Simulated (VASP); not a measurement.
# KEu3 (Fm-3m) in VASP: single point with PBE

Aim: the single point of KEu3 with PBE.

Everything below comes from runs of VASP 6.6.1. Logs are shortened: lines on timing, memory, paths and dates and some standing lists are left out, and cuts for length are marked.

**1. The cell of the first run**

It takes space group Fm-3m (No. 225, cubic). The conventional cell has a = 9.331 Å, b = 9.331 Å, c = 9.331 Å, α = 90.00°, β = 90.00°, γ = 90.00°. Within 5.3 Å of Eu (site symmetry m-3m) lie 8 Eu at 4.04 Å and 6 K at 4.67 Å. Within 5.3 Å of Eu (site symmetry -43m) lie 10 Eu at 4.04 to 4.67 Å and 4 K at 4.04 Å. K (site symmetry m-3m) has 14 Eu at 4.04 to 4.67 Å within 5.3 Å.

**2. Single point, PBE, collinear spin, ferromagnetic start**

Contents of INCAR:

```
PREC     = Accurate       # precision mode
ENCUT    = 520            # plane-wave cutoff, eV
EDIFF    = 1E-7           # SCF threshold, eV
ISMEAR   = 0              # smearing method
SIGMA    = 0.1            # smearing width, eV
LREAL    = F              # projectors in reciprocal space
LASPH    = T              # aspherical terms in the spheres
NELM     = 150            # most SCF steps
ALGO     = Normal         # electronic algorithm
ISIF     = 2              # what is computed and relaxed
LWAVE    = F              # write WAVECAR
LCHARG   = F              # write CHGCAR
ISPIN    = 2              # spin polarisation
MAGMOM   = 7 7 7 0        # initial moments
LORBIT   = 11             # projections on sites
LMAXMIX  = 6              # l up to which the mixer works
GGA      = PE             # functional
NBANDS   = 42             # bands
```

Contents of KPOINTS:

```
Automatic mesh
0
Gamma
  4 4 4
```

Contents of POSCAR:

```
KEu3
1.0
    0.0000000000      4.6652610000      4.6652610000
    4.6652610000      0.0000000000      4.6652610000
    4.6652610000      4.6652610000      0.0000000000
Eu K
3 1
Direct
    0.5000000000      0.5000000000      0.5000000000
    0.7500000000      0.7500000000      0.7500000000
    0.2500000000      0.2500000000      0.2500000000
    0.0000000000      0.0000000000      0.0000000000
```

Potentials or basis: VASP PAW PBE potentials, release 64 (Eu, K_sv).

The run is started by

```sh
$ cat potpaw_PBE.64/Eu/POTCAR potpaw_PBE.64/K_sv/POTCAR > POTCAR
$ mpirun -np 1 vasp_std > vasp.out
```

OUTCAR:

```text
PREC = Accurate
   ENCUT = 520
   EDIFF = 1E-7
   ISMEAR = 0
   LREAL = F
   LASPH = T
   NELM = 150
   ISIF = 2
   ISPIN = 2
   LORBIT = 11
   GGA = PE

 ion  position               nearest neighbor table
   1  0.500  0.500  0.500-
   2  0.750  0.750  0.750-
   3  0.250  0.250  0.250-
   4  0.000  0.000  0.000-

  LATTYP: Found a face centered cubic cell.
 ALAT       =     9.3305220000

  Lattice vectors:

 A1 = (   0.0000000000,   4.6652610000,   4.6652610000)
 A2 = (   4.6652610000,   0.0000000000,   4.6652610000)
 A3 = (   4.6652610000,   4.6652610000,   0.0000000000)

Analysis of symmetry for initial positions (statically):
=====================================================================
 Subroutine PRICEL returns:
 Original cell was already a primitive cell.

 Routine SETGRP: Setting up the symmetry group for a
 face centered cubic supercell.

 Subroutine GETGRP returns: Found 48 space group operations
 (whereof 48 operations were pure point group operations)
 out of a pool of 48 trial point group operations.

The static configuration has the point symmetry O_h .

Analysis of symmetry for dynamics (positions and initial velocities):
=====================================================================
 Subroutine PRICEL returns:
 Original cell was already a primitive cell.

 Routine SETGRP: Setting up the symmetry group for a
 face centered cubic supercell.

 Subroutine GETGRP returns: Found 48 space group operations
 (whereof 48 operations were pure point group operations)
 out of a pool of 48 trial point group operations.

The dynamic configuration has the point symmetry O_h .

Analysis of structural, dynamic, and magnetic symmetry:
=====================================================================
 Subroutine PRICEL returns:
 Original cell was already a primitive cell.

 Routine SETGRP: Setting up the symmetry group for a
 face centered cubic supercell.

 Subroutine GETGRP returns: Found 48 space group operations
 (whereof 48 operations were pure point group operations)
 out of a pool of 48 trial point group operations.

The overall configuration has the point symmetry O_h .

 Subroutine INISYM returns: Found 48 space group operations
 (whereof 48 operations are pure point group operations),
 and found     1 'primitive' translations

[... 108 lines left out ...]
   AEXX    =    0.0000 exact exchange contribution
   IVDW    =     0    specifies the selected vdW correction
   LEPSILON=     F    determine dielectric tensor
   LRPA    =     F    only Hartree local field effects (RPA)
 spin polarized calculation
 Gauss-broadening in eV      SIGMA  =   0.10
  energy-cutoff  :      520.00
  volume of cell :      203.08
 maximum number of plane-waves:      5577
 NGX is ok and might be reduce to    50
   NGX = 25   NGY = 25   NGZ = 25

 number of electron      60.0000016 magnetization      22.1283041

 Free energy of the ion-electron system (eV)
  ---------------------------------------------------
  ext. energy  EPLUGINS =         0.00000000
  ---------------------------------------------------
  free energy    TOTEN  =       -34.50046699 eV

  energy without entropy =      -34.47051390  energy(sigma->0) =      -34.48549045

 E-fermi :   1.2054     XC(G=0):  -7.7469

 val. band max:        1.1901097671   @ k =   0.2500   0.0000   0.0000
 cond. band min:       1.2238549926   @ k =  -0.2500   0.2500   0.0000
 fundamental gap:      0.0337452255
 Fermi energy:         1.2053843721

 spin component 1

 k-point     1 :       0.0000    0.0000    0.0000
  band No.  band energies     occupation
      1     -40.6499      1.00000
      2     -40.6465      1.00000
      3     -40.5659      1.00000
      4     -29.8476      1.00000
      5     -19.4752      1.00000
      6     -19.4752      1.00000
[... 349 lines left out ...]
     41       0.8388      1.00000
     42       1.6617      0.00000
 Fermi energy:         1.2053843721

 spin component 2

 k-point     1 :       0.0000    0.0000    0.0000
  band No.  band energies     occupation
      1     -37.4825      1.00000
      2     -37.4773      1.00000
      3     -37.3990      1.00000
      4     -29.8333      1.00000
      5     -17.1742      1.00000
      6     -17.1742      1.00000
[... 349 lines left out ...]
     41       5.6393      0.00000
     42       5.6442      0.00000

------------------------ aborting loop because EDIFF is reached ----------------------------------------

  FORCE on cell =-STRESS in cart. coord.  units (eV):
  Direction    XX          YY          ZZ          XY          YZ          ZX
  --------------------------------------------------------------------------------------
  -------------------------------------------------------------------------------------
  Total       -0.5644629     -0.5644629     -0.5644629      0.0000000      0.0000000      0.0000000
  in kB       -4.4533632     -4.4533632     -4.4533632      0.0000000      0.0000000      0.0000000
  external PRESSURE =      -4.4533632 kB  Pullay stress =       0.0000000 kB

 VOLUME and BASIS-vectors are now :
 -----------------------------------------------------------------------------
  energy-cutoff  :      520.00
  volume of cell :      203.08
      direct lattice vectors                 reciprocal lattice vectors
     0.000000000  4.665261000  4.665261000    -0.107175140  0.107175140  0.107175140
     4.665261000  0.000000000  4.665261000     0.107175140 -0.107175140  0.107175140
     4.665261000  4.665261000  0.000000000     0.107175140  0.107175140 -0.107175140

 POSITION                                       TOTAL-FORCE (eV/Angst)
 -----------------------------------------------------------------------------------
      4.66526      4.66526      4.66526        -0.000000      0.000000      0.000000
      6.99789      6.99789      6.99789        -0.000000      0.000000      0.000000
      2.33263      2.33263      2.33263         0.000000     -0.000000     -0.000000
      0.00000      0.00000      0.00000        -0.000000      0.000000      0.000000
 -----------------------------------------------------------------------------------
    total drift:                               -0.000000      0.000000      0.000000

  FREE ENERGIE OF THE ION-ELECTRON SYSTEM (eV)
  ---------------------------------------------------
  free  energy   TOTEN  =       -34.5004669950 eV

  energy  without entropy=      -34.4705138993  energy(sigma->0) =      -34.48549045

 total charge

# of ion       s       p       d       f       tot
--------------------------------------------------
    1        2.086   5.717   0.226   6.707  14.735
    2        2.082   5.724   0.197   6.729  14.731
    3        2.082   5.724   0.197   6.729  14.731
    4        1.990   5.554   0.025   0.000   7.568
--------------------------------------------------
tot          8.239  22.718   0.644  20.164  51.765

 magnetization (x)

# of ion       s       p       d       f       tot
--------------------------------------------------
    1       -0.002  -0.107   0.129   6.706   6.727
    2       -0.002  -0.105   0.106   6.727   6.726
    3       -0.002  -0.105   0.106   6.727   6.726
    4        0.000   0.007   0.006   0.000   0.013
--------------------------------------------------
tot         -0.006  -0.310   0.346  20.161  20.191
```

OSZICAR:

```text
N       E                     dE             d eps       ncg     rms          rms(c)
DAV:   1     0.712780601449E+03    0.71278E+03   -0.20016E+04  1672   0.541E+03
DAV:   2     0.242364851388E+03   -0.47042E+03   -0.39858E+03  1960   0.660E+02
[... lines left out ...]
DAV:  56    -0.345004662972E+02   -0.23780E-06   -0.23770E-06   996   0.238E-03    0.343E-03
DAV:  57    -0.345004664927E+02   -0.19548E-06   -0.19556E-06   966   0.221E-03    0.362E-03
DAV:  58    -0.345004666563E+02   -0.16362E-06   -0.16377E-06   966   0.220E-03    0.372E-03
DAV:  59    -0.345004667911E+02   -0.13485E-06   -0.13467E-06   966   0.213E-03    0.376E-03
DAV:  60    -0.345004669031E+02   -0.11192E-06   -0.11192E-06   966   0.204E-03    0.378E-03
DAV:  61    -0.345004669950E+02   -0.91890E-07   -0.92192E-07   966   0.200E-03
   1 F= -.34500467E+02 E0= -.34485490E+02  d E =-.299531E-01  mag=    22.1283
```

stdout:

```text
POSCAR found type information on POSCAR EuK
 POSCAR found :  2 types and       4 ions
 scaLAPACK will be used
 LDA part: xc-table for (Slater+PW92), standard interpolation
 POSCAR, INCAR and KPOINTS ok, starting setup
 FFT: planning ... GRIDC
[... 16 lines left out ...]
|     the parameter NBANDS in file INCAR to ensure that the highest band      |
|     is unoccupied at all k-points. It is always recommended to include      |
|     a few unoccupied bands to accelerate the convergence of                 |
|     molecular-dynamics runs (even for insulators or semiconductors),        |
|     since the presence of unoccupied bands improves wavefunction            |
|     prediction and helps to suppress 'band-crossings'.                      |
|                                                                             |
 -----------------------------------------------------------------------------
```

It took 25 min on 1 thread of Oxide Virtual Turin-like, shared host; peak memory 0.48 GiB.

Results:

| Property | Result |
| --- | --- |
| Free energy | -34.5005 eV |
| Pressure | -0.4 GPa |
| Net moment | 22.13 μB per cell |
| Site moments | Eu +6.73; K +0.01 μB |
| Valence electrons inside the program's atomic spheres | Eu 14.73; K 7.57 |

Caveat: spin-orbit coupling is left out, which moves the levels of the heavy elements; without U or exact exchange the f levels are misplaced, which can close gaps and shift moments and volumes.

Refining the calculation:

There is a warning in the output of the VASP run above:

```
Your highest band is occupied at some k-points! Unless you are
performing a calculation for an insulator or semiconductor, without
unoccupied bands, you have included TOO FEW BANDS!! Please increase
the parameter NBANDS in file INCAR to ensure that the highest band
is unoccupied at all k-points. It is always recommended to include
a few unoccupied bands to accelerate the convergence of
molecular-dynamics runs (even for insulators or semiconductors),
since the presence of unoccupied bands improves wavefunction
prediction and helps to suppress 'band-crossings'.
```

With 42 bands the highest one wasn't always empty. A run without an empty band can't tell whether further states should be occupied, and if they should, its results are off.

So the calculation was run again with this line in the INCAR, all else as before:

```
NBANDS = 59
```

The warning no longer appears.

|  | first run | second run |
| --- | --- | --- |
| energy per atom, σ → 0 (eV) | -8.6214 | -8.6214 |
| pressure (GPa) | -0.45 | -0.45 |
| size of the cell's net moment (μB) | 22.13 | 22.13 |

Here the values hardly move, which could only be known by checking.

Both runs used VASP 6.6.1, the later one in a build with local bug fixes. The second took 5.8 min on one core of an Intel Xeon 6975P-C, on a shared host.
